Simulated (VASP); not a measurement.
Here is a VASP 6.6.1 calculation.

The input INCAR:

```
ALGO = Normal ; DIPOL = 0.5 0.5 0.300
EDIFF = 1E-6 ; EDIFFG = -0.005
ENCUT = 600 ; IBRION = 2
IDIPOL = 3 ; ISIF = 3
ISMEAR = -1 ; LASPH = T
LCHARG = F ; LDIPOL = T
LREAL = F ; LWAVE = F
NELM = 60 ; NSW = 80
PREC = Accurate ; SIGMA = 0.02
```

KPOINTS

```
k-points
0
Gamma
  12 12 1
```

Contents of POSCAR:

```
FeIBr
1.0
    3.7472243409      0.0000000000      0.0000000000
   -1.8736121704      3.2451914729      0.0000000000
    0.0000000000      0.0000000000     30.0400842064
Fe Br I
1 1 1
Direct
    0.0000000000      0.0000000000      0.2997092159
    0.3333333333      0.6666666667      0.3443474493
    0.6666666667      0.3333333333      0.2547424131
```

Potentials or basis: VASP PAW LDA potentials, release 64 (Fe, Br, I).

Launch:

```console
$ cat potpaw_LDA.64/Fe/POTCAR potpaw_LDA.64/Br/POTCAR potpaw_LDA.64/I/POTCAR > POTCAR
$ mpirun -np 1 vasp_std > vasp.out
```

(1) What does it give for the relaxed cell?

(2) What does it give for the space group after relaxing (to 0.1 Å)?

(3) Estimate the band gap on the k mesh.

Answers

(1) a = 3.636 Å, b = 3.636 Å, c = 29.469 Å, α = 90.00°, β = 90.00°, γ = 120.00°.

(2) P3m1 (No. 156).

(3) 0.66 eV (least direct gap 0.72 eV).

Caveat: the relaxation moved the vacuum too, so the length across it says nothing of the material; spin-orbit coupling is left out, which moves the levels of the heavy elements; the run has no spin polarisation.

Timing: the LDA cell relaxation behind this (3 atoms in its input) needed 52 min (wall time) on one MPI rank of Intel Xeon Platinum 8259CL (Skylake/Cascade Lake). The host was shared, so the time is rough.

Refining the calculation:

There is a fault in the input of the VASP run above. ISIF = 3 relaxes the whole cell, including the vector across the vacuum. That length has no physical value to relax to, so the relaxed volume means nothing, and if the vacuum shrinks the periodic images begin to interact. Only the in-plane vectors should relax.

So the calculation was run again with this line in the INCAR, all else as before:

```
LATTICE_CONSTRAINTS = .TRUE. .TRUE. .FALSE.
```

|  | first run | second run |
| --- | --- | --- |
| length of the vector across the vacuum (Å) | 29.469 | 30.040 |
| relaxed length of the first cell vector (Å) | 3.636 | 3.636 |
| relaxed length of the second cell vector (Å) | 3.636 | 3.636 |
| gap on the k mesh (eV) | 0.66 | 0.66 |

The first run's third vector and volume are artefacts of the relaxation. The in-plane vectors agree to 0.002 Å, so those stand.

Both runs used VASP 6.6.1, the later one in a build with local bug fixes that don't change this comparison. The second took 9.4 min on one core of an Intel Xeon 6975P-C, on a shared host.
